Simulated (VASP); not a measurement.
# Aluminum: melt and quench

Aim: melt Aluminum, cool it fast and look at the structure left behind. The start is a cell from a database of measured crystal structures.

Calculated with VASP 6.6.1; PBEsol; plane waves and PAW (Al).

**1. Starting point**

The structure is cubic, space group Fm-3m (No. 225). Conventional cell: a = 4.050 Å, b = 4.050 Å, c = 4.050 Å, α = 90.00°, β = 90.00°, γ = 90.00°. Al has 12 Al at 2.86 Å nearest.

Coordinates:

```xyz
1
Lattice="0.0000 2.0248 2.0248 2.0248 0.0000 2.0248 2.0248 2.0248 0.0000" Properties=species:S:1:pos:R:3 pbc="T T T"
Al    0.0000    0.0000    0.0000
```

**2. Relax the host**

The later steps need the crystal at this functional's own lattice; a raised cutoff keeps the stress reliable while the cell changes.

INCAR

```
SYSTEM = Al
PREC = Accurate
ENCUT = 350
EDIFF = 1E-06
NELM = 120
ISMEAR = 0
SIGMA = 0.1
LREAL = .FALSE.
ALGO = Normal
GGA = PS
NBANDS = 7
LORBIT = 11
LWAVE = .FALSE.
LCHARG = .FALSE.
KPAR = 4
IBRION = 2
NSW = 40
ISIF = 3
EDIFFG = -0.02
POTIM = 0.4
```

POSCAR

```
Al
1.0
    0.0000000000      2.0248050000      2.0248050000
    2.0248050000      0.0000000000      2.0248050000
    2.0248050000      2.0248050000      0.0000000000
Al
1
Direct
    0.0000000000      0.0000000000      0.0000000000
```

KPOINTS

```
Automatic mesh
0
Gamma
8 8 8
0 0 0
```

Potentials, in the order of the species: Al (PBE family, release 64).

The run is started by

```
> mpirun -np 4 vasp_std
```

Output:

```text
[banner, memory and clock lines left out]
running    4 mpi-ranks, on    1 nodes
 distrk:  each k-point on    1 cores,    4 groups
 distr:  one band on    1 cores,    1 groups

 POSCAR found type information on POSCAR Al
 POSCAR found :  1 types and       1 ions
|                                                                             |
|               ----> ADVICE to this user running VASP <----                  |
|                                                                             |
|     You enforced a specific xc type in the INCAR file but a different       |
|     [... a line on the potential file left out ...]
|     I HOPE YOU KNOW WHAT YOU ARE DOING!                                     |
|                                                                             |

 LDA part: xc-table for (Slater+PW92), standard interpolation
 POSCAR, INCAR and KPOINTS ok, starting setup
 FFT: planning ... GRIDC
 FFT: planning ... GRID_SOFT
 FFT: planning ... GRID
 WAVECAR not read
 entering main loop
       N       E                     dE             d eps       ncg     rms          rms(c)
DAV:   1    -0.336870744245E+01   -0.33687E+01   -0.62934E+02   455   0.151E+02
DAV:   2    -0.410887955380E+01   -0.74017E+00   -0.71866E+00   588   0.155E+01
DAV:   3    -0.411185254810E+01   -0.29730E-02   -0.29730E-02   560   0.982E-01
DAV:   4    -0.411185604632E+01   -0.34982E-05   -0.34988E-05   637   0.301E-02
DAV:   5    -0.411185605758E+01   -0.11261E-07   -0.10553E-07   532   0.926E-04    0.140E+00
DAV:   6    -0.409519862078E+01    0.16657E-01   -0.20918E-03   511   0.213E-01    0.800E-01
DAV:   7    -0.408386120322E+01    0.11337E-01   -0.58025E-03   504   0.342E-01    0.170E-01
DAV:   8    -0.408384690678E+01    0.14296E-04   -0.20374E-05   616   0.333E-02    0.996E-03
DAV:   9    -0.408384614061E+01    0.76617E-06   -0.38254E-07   553   0.300E-03
   1 F= -.40838461E+01 E0= -.40822818E+01  d E =-.408385E+01
 curvature:   0.00 expect dE= 0.000E+00 dE for cont linesearch  0.000E+00
 trial: gam= 0.00000 g(F)=  0.147E-65 g(S)=  0.456E-02 ort = 0.000E+00 (trialstep = 0.100E+01)
 search vector abs. value=  0.456E-02
 bond charge predicted
       N       E                     dE             d eps       ncg     rms          rms(c)
DAV:   1    -0.408643133979E+01   -0.25844E-02   -0.25785E-02   490   0.730E-01    0.127E-01
DAV:   2    -0.408630044878E+01    0.13089E-03   -0.13271E-04   504   0.848E-02    0.495E-02
DAV:   3    -0.408621541965E+01    0.85029E-04   -0.32620E-05   525   0.236E-02    0.160E-02
DAV:   4    -0.408621176344E+01    0.36562E-05   -0.21637E-06   595   0.625E-03    0.106E-02
DAV:   5    -0.408621178430E+01   -0.20858E-07   -0.14093E-08   266   0.794E-04
   2 F= -.40862118E+01 E0= -.40846389E+01  d E =-.236564E-02
 trial-energy change:   -0.002366  1 .order   -0.002335   -0.004562   -0.000108
 step:   1.0233(harm=  1.0243)  dis= 0.00000  next Energy=    -4.086213 (dE=-0.237E-02)
 reached required accuracy - stopping structural energy minimisation
```

Wall time 3 s (4 MPI ranks of AMD EPYC 7R43, shared host); peak memory 0.34 GiB.

Lines that name or quote the potential files are left out of all logs, and their timing lines are given in words.

OUTCAR, selected parts (step 2):

```text
ion  position               nearest neighbor table
   1  0.000  0.000  0.000-

  LATTYP: Found a face centered cubic cell.
 ALAT       =     4.0496100000

 Subroutine GETGRP returns: Found 48 space group operations
 (whereof 48 operations were pure point group operations)

The static configuration has the point symmetry O_h .

 Found     29 irreducible k-points:

   k-points           NKPTS =     29   k-points in BZ     NKDIM =     29   number of bands    NBANDS=      7

   dimension x,y,z NGX =    18 NGY =   18 NGZ =   18
   dimension x,y,z NGXF=    36 NGYF=   36 NGZF=   36

   ENCUT  =  350.0 eV  25.72 Ry    5.07 a.u.   4.37  4.37  4.37*2*pi/ulx,y,z

   NELECT =       3.0000    total number of electrons

 k-points in reciprocal lattice and weights: Automatic mesh
   0.00000000  0.00000000  0.00000000       0.002
   0.12500000  0.00000000  0.00000000       0.016
   0.25000000  0.00000000  0.00000000       0.016
   0.37500000  0.00000000  0.00000000       0.016
   0.50000000  0.00000000  0.00000000       0.008
   0.12500000  0.12500000  0.00000000       0.012
   0.25000000  0.12500000  0.00000000       0.047
   0.37500000  0.12500000  0.00000000       0.047
   0.50000000  0.12500000  0.00000000       0.047
[...]
-0.37500000  0.50000000  0.12500000       0.023
  -0.25000000  0.50000000  0.25000000       0.012

 average (electrostatic) potential at core
       1 -72.1096

 E-fermi :   8.1805

 k-point     1 :       0.0000    0.0000    0.0000
  band No.  band energies     occupation
      1      -3.1188      2.00000
      2      20.8238      0.00000
      3      20.8238      0.00000
      4      20.8238      0.00000
      5      22.4373      0.00000
      6      22.4373      0.00000
    ...

 k-point     2 :       0.1250    0.0000    0.0000
  band No.  band energies     occupation
      1      -2.6898      2.00000
      2      16.5156      0.00000
      3      19.9055      0.00000
      4      19.9055      0.00000
      5      23.0113      0.00000
      6      23.9685      0.00000
    ...

 k-point     3 :       0.2500    0.0000    0.0000
  band No.  band energies     occupation
      1      -1.4108      2.00000
      2      11.5974      0.00000
      3      19.1433      0.00000
      4      19.1433      0.00000
      5      22.6383      0.00000
      6      23.0283      0.00000
    ...

  Total       -0.0047085     -0.0047085     -0.0047085     -0.0000000      0.0000000      0.0000000
  in kB       -0.4649760     -0.4649760     -0.4649760     -0.0000000      0.0000000      0.0000000
  external PRESSURE =      -0.4649760 kB  Pullay stress =       0.0000000 kB

  energy-cutoff  :      350.00
  volume of cell :       16.22
      direct lattice vectors                 reciprocal lattice vectors
     0.000000000  2.009293269  2.009293269    -0.248843714  0.248843714  0.248843714
     2.009293269  0.000000000  2.009293269     0.248843714 -0.248843714  0.248843714
     2.009293269  2.009293269  0.000000000     0.248843714  0.248843714 -0.248843714

 POSITION                                       TOTAL-FORCE (eV/Angst)
 -----------------------------------------------------------------------------------
      2.00929      2.00929      4.01859         0.000000      0.000000     -0.000000
 -----------------------------------------------------------------------------------
    total drift:                                0.000000     -0.000000      0.000000

  FREE ENERGIE OF THE ION-ELECTRON SYSTEM (eV)
  ---------------------------------------------------
  free  energy   TOTEN  =        -4.0862117843 eV

  energy  without entropy=       -4.0830659632  energy(sigma->0) =       -4.08463887

 reached required accuracy - stopping structural energy minimisation

 total charge
# of ion       s       p       d       tot
------------------------------------------
    1        0.428   0.349   0.000   0.777

[... 3 further parts left out ...]
```

CONTCAR:

```
Al
   1.00000000000000
     0.0000000000000000    2.0092932685986855    2.0092932685986855
     2.0092932685986855    0.0000000000000000    2.0092932685986855
     2.0092932685986855    2.0092932685986855    0.0000000000000000
  Al
     1
Direct
     1.0000000000000000    1.0000000000000000    0.0000000000000000
```

This run has no spin polarisation. Its electron count is odd, so without a moment it is a metal by construction. The k-mesh is coarse for a metal. The PAW data sets were made with PBE, which is usual practice but a small mismatch for other functionals. The run keeps the 48 symmetry operations of its start, so it cannot find a distortion of lower symmetry.

The steps of the relaxation:

```csv
step,energy less that of the first step (eV),largest force (eV/Å),pressure (GPa),volume (Å³)
1,0.0000,0.0000,-1.92,16.60
2,-0.0024,0.0000,-0.05,16.22
```

```csv
"conventional cell, symmetrised",before,after,change
a (Å),4.050,4.019,-0.8 %
b (Å),4.050,4.019,-0.8 %
c (Å),4.050,4.019,-0.8 %
volume (Å³/atom),16.60,16.22,-2.3 %
```

Final coordinates:

```xyz
1
Lattice="0.0000 2.0093 2.0093 2.0093 0.0000 2.0093 2.0093 2.0093 0.0000" Properties=species:S:1:pos:R:3 pbc="T T T"
Al    0.0000    0.0000    0.0000
```

Numbers from this step:

```yaml
electronic_cycles: 14
electrons: 3
free_energy_toten: -4.086 eV
energy_at_zero_smearing: -4.085 eV
fermi_energy: 8.181 eV
metallic: yes
```

The run ended after 2 ionic steps, 0.002 eV below its first step, once forces and stress met EDIFFG = -0.02.

(Continued in part 2 of 8.)

[Lines on the potential files, build, host, timing and source positions are cut from VASP's logs without a mark.]

[Logs are printed without paths, hosts, clocks, repeated set-up lines and the standing remarks that a program may print on its own settings, such as how far it seeks lower states.]

[Hosts, paths, dates, database ids (printed as entryN), source tags and the programs' standing remarks are cut or masked in the printed files.]

[Runs that stopped without an error message from VASP are left out.]
